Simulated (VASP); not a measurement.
# A VASP study of PbO (Litharge) (PBEsol): structure first, properties next, part 5 of 5

What structure does PbO (Litharge) take at this level, and what are its properties? The start is a cell from a database of measured crystal structures.

VASP 6.6.1, plane waves and PAW; the level of theory is named at each step.

So far, gap on the k-mesh (eV): step 2 (full relaxation (PBEsol)) 1.22; step 5 (density of states (PBEsol)) 1.21; step 6 (optical spectrum (PBEsol)) 1.21; step 8 (a semilocal run for the hybrid's start) 1.22.

The database entry behind the starting cell differs from later determinations by our own check (an axis about 0.4 % long against later determinations), so it need not match the best structure at ambient conditions.

### Step 9. Bands along the symmetry lines (HSE06)

This step: HSE06; plane waves and PAW (Pb_d, O) (VASP 6.6.1).

HSE06 mixes in a quarter of exact exchange at short range, at far higher cost; in semiconductors this cures much of the gap error, while metals seldom gain.

Input file INCAR:

```
SYSTEM = PbO
PREC = Accurate
ENCUT = 520
EDIFF = 1E-06
NELM = 100
ISMEAR = 0
SIGMA = 0.05
LREAL = .FALSE.
ALGO = Normal
LHFCALC = .TRUE.
AEXX = 0.25
GGA = PE
HFSCREEN = 0.2
LASPH = .TRUE.
NBANDS = 26
PRECFOCK = Fast
LORBIT = 11
LWAVE = .FALSE.
LCHARG = .FALSE.
KPAR = 4
```

Input file POSCAR:

```
PbO
1.0
    3.9903219130      0.0000000000      0.0000000000
    0.0000000000      3.9903219130      0.0000000000
    0.0000000000      0.0000000000      5.0461551002
Pb O
2 2
Direct
    0.0000000000      0.5000000000      0.2347986345
    0.5000000000      0.0000000000      0.7652013655
    0.0000000000      0.0000000000      0.0000000000
    0.5000000000      0.5000000000      0.0000000000
```

Input file KPOINTS:

```
Automatic mesh
0
Gamma
4 4 3
0 0 0
```

Input file KPOINTS_OPT:

```
Line mode
6
Line-mode
Reciprocal
  0.00000000   0.00000000   0.00000000 GAMMA
  0.00000000   0.50000000   0.00000000 X

  0.00000000   0.50000000   0.00000000 X
  0.50000000   0.50000000   0.00000000 M

  0.50000000   0.50000000   0.00000000 M
  0.00000000   0.00000000   0.00000000 GAMMA

  0.00000000   0.00000000   0.00000000 GAMMA
  0.00000000   0.00000000   0.50000000 Z

  0.00000000   0.00000000   0.50000000 Z
  0.00000000   0.50000000   0.50000000 R

  0.00000000   0.50000000   0.50000000 R
  0.50000000   0.50000000   0.50000000 A

  0.50000000   0.50000000   0.50000000 A
  0.00000000   0.00000000   0.50000000 Z

  0.00000000   0.50000000   0.00000000 X
  0.00000000   0.50000000   0.50000000 R

  0.50000000   0.50000000   0.00000000 M
  0.50000000   0.50000000   0.50000000 A
```

Potentials, in the order of the species: Pb_d and O (PBE family, release 64).

The WAVECAR or CHGCAR of an earlier step is read.

Launch:

```
$ mpirun -np 4 vasp_std
```

The log of the run:

```text
[banner, memory and clock lines left out]
running    4 mpi-ranks, on    1 nodes
 distrk:  each k-point on    1 cores,    4 groups
 distr:  one band on    1 cores,    1 groups

 POSCAR found type information on POSCAR PbO
 POSCAR found :  2 types and       4 ions
 LDA part: xc-table for (Slater+PW92), standard interpolation
 found WAVECAR, reading the header
 POSCAR, INCAR and KPOINTS ok, starting setup
 FFT: planning ... GRIDC
 FFT: planning ... GRID_SOFT
 FFT: planning ... GRID
 reading WAVECAR
 the WAVECAR file was read successfully
 initial charge from wavefunction
 entering main loop
       N       E                     dE             d eps       ncg     rms          rms(c)
DAV:   1    -0.265795590587E+02   -0.26580E+02   -0.14285E+00   910   0.127E+01    0.148E+00
DAV:   2    -0.265385824211E+02    0.40977E-01   -0.23739E-01   812   0.374E+00    0.617E-01
DAV:   3    -0.265437079115E+02   -0.51255E-02   -0.82596E-02   888   0.192E+00    0.537E-01
DAV:   4    -0.265413068911E+02    0.24010E-02   -0.58848E-03   888   0.113E+00    0.256E-01
DAV:   5    -0.265412278713E+02    0.79020E-04   -0.47683E-03   886   0.539E-01    0.110E-01
DAV:   6    -0.265411207844E+02    0.10709E-03   -0.30803E-04   828   0.191E-01    0.626E-02
DAV:   7    -0.265411162902E+02    0.44943E-05   -0.20435E-04   918   0.106E-01    0.447E-02
DAV:   8    -0.265411209785E+02   -0.46884E-05   -0.18935E-05   792   0.421E-02    0.265E-02
DAV:   9    -0.265411230088E+02   -0.20302E-05   -0.12523E-05   786   0.288E-02    0.134E-02
DAV:  10    -0.265411251496E+02   -0.21408E-05   -0.18274E-06   600   0.135E-02    0.809E-03
DAV:  11    -0.265411263684E+02   -0.12189E-05   -0.78622E-07   400   0.766E-03    0.506E-03
DAV:  12    -0.265411272235E+02   -0.85513E-06   -0.32073E-07   322   0.492E-03
   1 F= -.26541127E+02 E0= -.26541127E+02  d E =-.211886E-10
 Start KPOINTS_OPT (optional k-point list driver)
k-point batch [1-12\54]
       N       E                     dE             ncg
DAV:   1     0.263290344366E+04   -0.80819E+04      624
DAV:   2    -0.291311986651E+04   -0.55460E+04      648
DAV:   3    -0.367290961074E+04   -0.75979E+03      762
DAV:   4    -0.373498020476E+04   -0.62071E+02      780
DAV:   5    -0.373690059613E+04   -0.19204E+01      856
DAV:   6    -0.373696051528E+04   -0.59919E-01      880
DAV:   7    -0.373696288010E+04   -0.23648E-02      900
DAV:   8    -0.373696295595E+04   -0.75847E-04      832
DAV:   9    -0.373696295680E+04   -0.85293E-06      600
[...]
k-point batch [49-54\54]
       N       E                     dE             ncg
DAV:   1     0.792656973950E+04   -0.74778E+04      312
DAV:   2     0.513785889689E+04   -0.27887E+04      358
DAV:   3     0.477592952778E+04   -0.36193E+03      354
DAV:   4     0.475108703480E+04   -0.24842E+02      368
DAV:   5     0.475018642410E+04   -0.90061E+00      388
DAV:   6     0.475015376509E+04   -0.32659E-01      420
DAV:   7     0.475015250507E+04   -0.12600E-02      396
DAV:   8     0.475015242805E+04   -0.77026E-04      426
DAV:   9     0.475015242582E+04   -0.22207E-05      284
DAV:  10     0.475015242578E+04   -0.49198E-07      188
```

Run time: 8.2 min. Hardware: 4 MPI ranks of Intel Xeon 6975P-C (Granite Rapids), shared host; peak memory 1.3 GiB; 30 min of CPU time.

Parts of OUTCAR (step 9):

```text
   k-points           NKPTS =     12   k-points in BZ     NKDIM =     48   number of bands    NBANDS=     26

   NELECT =      40.0000    total number of electrons

  exchange ACFDT corr.  =         0.00000000  see jH, gK, PRB 81, 115126

 E-fermi :   4.6964

 k-point     1 :       0.0000    0.0000    0.0000
  band No.  band energies     occupation
    ...
     16      -0.4316      2.00000
     17       2.2959      2.00000
     18       2.3445      2.00000
     19       2.3445      2.00000
     20       4.4894      2.00000
     21       7.7113      0.00000
     22      10.8934      0.00000
     23      11.1585      0.00000
     24      11.1585      0.00000
     25      12.1953      0.00000
    ...

 POSITION                                       TOTAL-FORCE (eV/Angst)
 -----------------------------------------------------------------------------------
      0.00000      1.99516      1.18483        -0.000000     -0.000000     -0.265855
      1.99516      0.00000      3.86132        -0.000000     -0.000000      0.265855
      0.00000      0.00000      0.00000         0.000000      0.000000      0.000000
      1.99516      1.99516      0.00000         0.000000      0.000000      0.000000
 -----------------------------------------------------------------------------------
    total drift:                               -0.000008     -0.000005     -0.000002

  FREE ENERGIE OF THE ION-ELECTRON SYSTEM (eV)
  ---------------------------------------------------
  free  energy   TOTEN  =       -26.5411272235 eV

  energy  without entropy=      -26.5411272235  energy(sigma->0) =      -26.54112722

[... 8 parts as in an earlier step ...]

[... 8 further parts left out ...]
```

The k-mesh is coarse for exact exchange; levels may shift by about 0.1 eV on a finer one.

Numbers from this step:

```yaml
scf_cycles: 12
free_energy_toten: -26.54 eV
fermi_energy: 4.696 eV
least_gap_on_mesh_and_path: 1.970 eV
least_direct_gap_on_mesh_and_path: 3.199 eV
least_direct_gap_at_k: 0, 0, 0.1
```

The electronic bands at the labelled points (eV, zero at the valence-band top; v1 is the highest filled band, c1 the lowest empty one):

```tsv
point	v4	v3	v2	v1	c1	c2	c3	c4
Γ	-2.19	-2.15	-2.15	0.00	3.22	6.40	6.67	6.67
0.40 of the way	-2.81	-2.43	-2.28	-0.10	4.17	4.80	6.65	6.90
X	-3.59	-3.59	-1.86	-1.86	4.25	4.25	7.70	7.70
0.60 of the way	-2.26	-2.26	-1.69	-1.69	2.95	2.95	6.35	6.35
M	-1.80	-1.80	-1.46	-1.46	1.97	1.97	6.21	6.21
0.60 of the way	-3.13	-3.00	-1.80	-0.28	4.52	4.56	5.67	5.96
Γ	-2.19	-2.15	-2.15	0.00	3.22	6.40	6.67	6.67
0.40 of the way	-2.21	-2.15	-2.15	-0.28	2.95	5.78	5.78	6.11
Z	-2.24	-2.17	-2.17	-1.20	2.81	4.95	4.95	5.11
0.60 of the way	-3.02	-2.76	-1.33	-1.17	3.08	4.25	5.89	8.01
R	-3.55	-3.55	-1.20	-1.20	3.90	3.90	7.40	7.40
0.40 of the way	-2.50	-2.50	-1.51	-1.51	4.18	4.18	5.91	5.91
A	-2.40	-2.40	-1.47	-1.47	4.29	4.29	5.72	5.72
0.40 of the way	-2.84	-1.94	-1.63	-1.44	3.63	4.50	5.00	6.91
Z	-2.24	-2.17	-2.17	-1.20	2.81	4.95	4.95	5.11
jump to X	-3.59	-3.59	-1.86	-1.86	4.25	4.25	7.70	7.70
0.40 of the way	-3.57	-3.57	-1.60	-1.60	4.12	4.12	7.66	7.66
R	-3.55	-3.55	-1.20	-1.20	3.90	3.90	7.40	7.40
jump to M	-1.80	-1.80	-1.46	-1.46	1.97	1.97	6.21	6.21
0.60 of the way	-2.20	-2.20	-1.47	-1.47	3.14	3.14	6.67	6.67
A	-2.40	-2.40	-1.47	-1.47	4.29	4.29	5.72	5.72
```

Of the projections kept (Pb, O), the largest for each band there; the rest of the weight can lie on other orbitals:

```tsv
point	v4	v3	v2	v1	c1	c2	c3	c4
Γ	O 0.93	O 0.91	O 0.91	O 0.56	Pb 0.82	Pb 0.96	Pb 0.68	Pb 0.68
X	O 0.82	O 0.82	O 0.59	O 0.59	Pb 0.62	Pb 0.62	Pb 0.59	Pb 0.59
M	Pb 0.60	Pb 0.60	O 0.97	O 0.97	Pb 0.84	Pb 0.84	Pb 0.89	Pb 0.89
Γ	O 0.93	O 0.91	O 0.91	O 0.56	Pb 0.82	Pb 0.96	Pb 0.68	Pb 0.68
Z	O 0.93	O 0.90	O 0.90	O 0.77	Pb 0.93	Pb 0.93	Pb 0.93	Pb 0.87
R	O 0.82	O 0.82	O 0.66	O 0.66	O 0.54	O 0.54	Pb 0.86	Pb 0.86
```

Force by atom:

```tsv
atom	x (eV/Å)	y (eV/Å)	z (eV/Å)	size
Pb1	0.000	0.000	-0.266	0.266
Pb2	0.000	0.000	0.266	0.266
O3	0.000	0.000	0.000	0.000
O4	0.000	0.000	0.000	0.000
```

The gap moves by +0.76 eV against PBEsol, which ran on another mesh.

### Step 10. Band structure (TB-mBJ)

This step: TB-mBJ; plane waves and PAW (Pb_d, O) (VASP 6.6.1).

The mesh alone shows little of the dispersion and can miss band extrema, so KPOINTS_OPT adds a path through the symmetry points after the self-consistent cycle. TB-mBJ is a local potential fitted to gaps: it costs far less than a hybrid but gives no energy.

Input file INCAR:

```
SYSTEM = PbO
PREC = Accurate
ENCUT = 520
EDIFF = 1E-06
NELM = 150
ISMEAR = 0
SIGMA = 0.05
LREAL = .FALSE.
ALGO = Normal
METAGGA = MBJ
LASPH = .TRUE.
NBANDS = 34
LORBIT = 11
LWAVE = .FALSE.
LCHARG = .FALSE.
KPAR = 4
```

POSCAR is that of step 9.

Input file KPOINTS:

```
Automatic mesh
0
Gamma
6 6 5
0 0 0
```

KPOINTS_OPT, as its differences from that of step 9:

```diff
@@ -1,3 +1,3 @@
 Line mode
-6
+16
 Line-mode
```

Launch:

```
$ mpirun -np 4 vasp_std
```

The log of the run:

```text
[banner, memory and clock lines left out]
running    4 mpi-ranks, on    1 nodes
[...]
[... a notice as in an earlier step ...]

 LDA part: xc-table for (None), standard interpolation
 POSCAR, INCAR and KPOINTS ok, starting setup
[...]
entering main loop
       N       E                     dE             d eps       ncg     rms          rms(c)
DAV:   1     0.279278390702E+04    0.27928E+04   -0.18550E+04  2040   0.138E+03
DAV:   2     0.235929134144E+04   -0.43349E+03   -0.40340E+03  2096   0.391E+02
DAV:   3     0.230334521885E+04   -0.55946E+02   -0.54432E+02  2438   0.154E+02
DAV:   4     0.230078555936E+04   -0.25597E+01   -0.25519E+01  2486   0.341E+01
[...]
DAV:   8     0.230508521482E+04    0.20701E+01   -0.69415E+00  2324   0.131E+01    0.497E+00
DAV:   9     0.230498411663E+04   -0.10110E+00   -0.10603E+00  2142   0.501E+00    0.443E+00
DAV:  10     0.230460858750E+04   -0.37553E+00   -0.25433E-01  2562   0.300E+00    0.481E+00
[... 130 further cycles ...]
DAV: 141     0.230766227910E+04   -0.46932E-01   -0.10498E-02  2382   0.619E-01    0.881E-01
DAV: 142     0.230767038442E+04    0.81053E-02   -0.19279E-03  2696   0.303E-01    0.819E-01
DAV: 143     0.230768417054E+04    0.13786E-01   -0.11710E-03  2136   0.193E-01    0.784E-01
DAV: 144     0.230761228121E+04   -0.71889E-01   -0.33507E-03  2356   0.293E-01    0.871E-01
[...]
DAV: 148     0.230739153844E+04   -0.12235E+00   -0.57271E-03  2314   0.430E-01    0.962E-01
DAV: 149     0.230726497264E+04   -0.12657E+00   -0.21597E-03  2486   0.304E-01    0.105E+00
DAV: 150     0.230678545302E+04   -0.47952E+00   -0.45145E-02  2168   0.138E+00
|                                                                             |
|           W    W    AA    RRRRR   N    N  II  N    N   GGGG   !!!           |
|           W    W   A  A   R    R  NN   N  II  NN   N  G    G  !!!           |
|           W    W  A    A  R    R  N N  N  II  N N  N  G       !!!           |
|           W WW W  AAAAAA  RRRRR   N  N N  II  N  N N  G  GGG   !            |
|           WW  WW  A    A  R   R   N   NN  II  N   NN  G    G                |
|           W    W  A    A  R    R  N    N  II  N    N   GGGG   !!!           |
|                                                                             |
|     The electronic self-consistency was not achieved in the given           |
|     number of steps (NELM). The forces and other quantities evaluated       |
|     might not be reliable so examine the results carefully. If you find     |
|     spurious results, we suggest increasing NELM, if you were close to      |
|     convergence or switching to a different ALGO or adjusting the           |
|     density mixing parameters otherwise.                                    |
|                                                                             |

   1 F= 0.23067855E+04 E0= 0.23067855E+04  d E =-.248867E-15
 Start KPOINTS_OPT (optional k-point list driver)
k-point batch [1-30\144]
       N       E                     dE             ncg
DAV:   1     0.716615403969E+04   -0.16556E+05     2056
DAV:   2    -0.565119710891E+04   -0.12817E+05     2072
DAV:   3    -0.734149306965E+04   -0.16903E+04     2426
DAV:   4    -0.742328586432E+04   -0.81793E+02     2510
DAV:   5    -0.742769044271E+04   -0.44046E+01     3368
DAV:   6    -0.742773606350E+04   -0.45621E-01     2782
DAV:   7    -0.742773717562E+04   -0.11121E-02     3048
DAV:   8    -0.742773720224E+04   -0.26616E-04     2522
DAV:   9    -0.742773720298E+04   -0.74825E-06     1888
[...]
k-point batch [121-144\144]
       N       E                     dE             ncg
DAV:   1     0.120302632795E+05   -0.26624E+05     1632
DAV:   2     0.194289776090E+04   -0.10087E+05     1688
DAV:   3     0.623582953826E+03   -0.13193E+04     1992
DAV:   4     0.563772781120E+03   -0.59810E+02     2000
DAV:   5     0.560179082224E+03   -0.35937E+01     2790
DAV:   6     0.560133024007E+03   -0.46058E-01     2200
DAV:   7     0.560132264865E+03   -0.75914E-03     2400
DAV:   8     0.560132238476E+03   -0.26389E-04     2024
DAV:   9     0.560132237964E+03   -0.51164E-06     1486
```

Wall time 3.5 min (4 MPI ranks); peak memory 1.1 GiB.

OUTCAR, selected parts (step 10):

```text
 k-point     1 :       0.0000    0.0000    0.0000
  band No.  band energies     occupation
    ...
     16       1.0233      2.00000
     17       3.3164      2.00000
     18       3.3547      2.00000
     19       3.3547      2.00000
     20       5.3644      2.00000
     21       8.4361      0.00000
     22      11.5130      0.00000
     23      11.5130      0.00000
     24      11.5288      0.00000
     25      12.7225      0.00000
    ...

  Total     -115.8249700   -115.8249700   -115.6490414      0.0000000      0.0000000      0.0000000
  in kB    -2309.5975897  -2309.5975897  -2306.0894997      0.0000000      0.0000000      0.0000000
  external PRESSURE =   -2308.4282264 kB  Pullay stress =       0.0000000 kB

 POSITION                                       TOTAL-FORCE (eV/Angst)
 -----------------------------------------------------------------------------------
      0.00000      1.99516      1.18483         0.000000      0.000000      1.857950
      1.99516      0.00000      3.86132        -0.000000      0.000000     -1.857950
      0.00000      0.00000      0.00000         0.000000     -0.000000      0.000000
      1.99516      1.99516      0.00000        -0.000000      0.000000      0.000000
 -----------------------------------------------------------------------------------
    total drift:                               -0.000000      0.000000      0.000000

  FREE ENERGIE OF THE ION-ELECTRON SYSTEM (eV)
  ---------------------------------------------------
  free  energy   TOTEN  =      2306.7854530219 eV

  energy  without entropy=     2306.7854530219  energy(sigma->0) =     2306.78545302

[... 9 parts as in an earlier step ...]

[... 10 further parts left out ...]
[key lines of the parts left out:]
E-fermi :   5.6250
```

The electronic loop ended without reaching EDIFF, so its numbers are not used.

### Step 11. Results

* relaxed volume: 20.09 Å³/atom
* relaxed conventional cell a, b, c: 3.990, 3.990, 5.046 Å
* space group after relaxing, within 0.02 Å: P4/nmm (No. 129)
* band gap: 1.21 eV, indirect (least direct gap of that run 2.21 eV)
* gap among the points of the DOS mesh alone, an upper bound: 1.21 eV
* strongest peak of ε2, mean over directions: 4.32 eV
* ε1 at zero frequency, no local fields, mean: 6.99
* band gap (PBEsol + SOC): 1.19 eV, indirect (least direct gap of that run 2.10 eV)
* band gap (HSE06): 1.97 eV, indirect (least direct gap of that run 3.20 eV)

**Reading.** With PBEsol, PbO (Litharge) relaxes to 20.09 Å³/atom in space group P4/nmm (held by the symmetry of the run) and has an indirect gap of 1.21 eV (1.97 eV with HSE06). Against the listed cell the volume lies +0.7 % (a under 0.05 %, c +0.7 %). Not obtained: band structure (TB-mBJ), because the run did not converge. Bands along the symmetry lines (PBEsol): On this path the gap is indirect, 1.21 eV, with the valence top between Γ and X and the conduction bottom at M. The least direct gap is 2.21 eV. Band structure (PBEsol + SOC): On this path the gap is indirect, 1.19 eV, with the valence top between Γ and X and the conduction bottom at M. The least direct gap is 2.10 eV. Bands along the symmetry lines (HSE06): The path shows an indirect gap of 1.97 eV (valence top at Γ, conduction bottom at M). The least direct gap is 3.20 eV. The other levels ran on the cell relaxed with PBEsol, and without spin-orbit coupling unless named. LASPH was switched on together with spin-orbit coupling, so shifts put down to the coupling hold both changes. Semilocal functionals usually underestimate gaps. The bonds form layers, and without a dispersion term the spacing between them, and what depends on it, is unreliable. No search among competing phases was made, and a listed structure need not be the one stable at ambient conditions. All values are for a static lattice at zero temperature.

### Going back to the run that failed

The band run in step 10 didn't reach self-consistency in the 150 steps that NELM allowed. Late in its longest cycle it stood at:

```text
DAV: 148     0.230739153844E+04   -0.12235E+00   -0.57271E-03  2314   0.430E-01    0.962E-01
DAV: 149     0.230726497264E+04   -0.12657E+00   -0.21597E-03  2486   0.304E-01    0.105E+00
DAV: 150     0.230678545302E+04   -0.47952E+00   -0.45145E-02  2168   0.138E+00
```

VASP says so:

```text
 -----------------------------------------------------------------------------
|                                                                             |
|           W    W    AA    RRRRR   N    N  II  N    N   GGGG   !!!           |
|           W    W   A  A   R    R  NN   N  II  NN   N  G    G  !!!           |
|           W    W  A    A  R    R  N N  N  II  N N  N  G       !!!           |
|           W WW W  AAAAAA  RRRRR   N  N N  II  N  N N  G  GGG   !            |
|           WW  WW  A    A  R   R   N   NN  II  N   NN  G    G                |
|           W    W  A    A  R    R  N    N  II  N    N   GGGG   !!!           |
|                                                                             |
|     The electronic self-consistency was not achieved in the given           |
|     number of steps (NELM). The forces and other quantities evaluated       |
|     might not be reliable so examine the results carefully. If you find     |
|     spurious results, we suggest increasing NELM, if you were close to      |
|     convergence or switching to a different ALGO or adjusting the           |
|     density mixing parameters otherwise.                                    |
|                                                                             |
 -----------------------------------------------------------------------------
```

The new tries, beside the failed run:

| run | outcome | wall time |
| --- | --- | --- |
| first run | not converged after 150 cycles | 3.5 min |
| the same settings | not converged after 150 cycles | 4.5 min |
| more electronic steps | converged after 185 cycles | 7 min |

The first run was on 4 MPI ranks of Intel Xeon 6975P-C (Granite Rapids), shared host. The new runs used another build of VASP 6.6.1, on 4 MPI ranks of AMD EPYC (Zen 3) in a virtual machine, shared host. The input that worked differs from the first in these lines:

```diff
-NELM = 150
+NELM = 400
```

Started by `mpirun -np 4 vasp_std`, it ends with:

```text
DAV: 183     0.230803760152E+04    0.45974E-05   -0.62497E-11  1026   0.622E-05    0.151E-05
DAV: 184     0.230803759582E+04   -0.57000E-05   -0.51517E-11  1026   0.517E-05    0.207E-06
DAV: 185     0.230803759589E+04    0.72613E-07   -0.24367E-11  1026   0.325E-05
   1 F= 0.23080376E+04 E0= 0.23080376E+04  d E =-.413775E-11
```

Among its results: gap 1.868 eV.

[Lines on the potential files, build, host, timing and source positions are cut from VASP's logs without a mark.]

[Logs are printed without paths, hosts, clocks, repeated set-up lines and the standing remarks that a program may print on its own settings, such as how far it seeks lower states.]

[Hosts, paths, dates, database ids (printed as entryN), source tags and the programs' standing remarks are cut or masked in the printed files.]
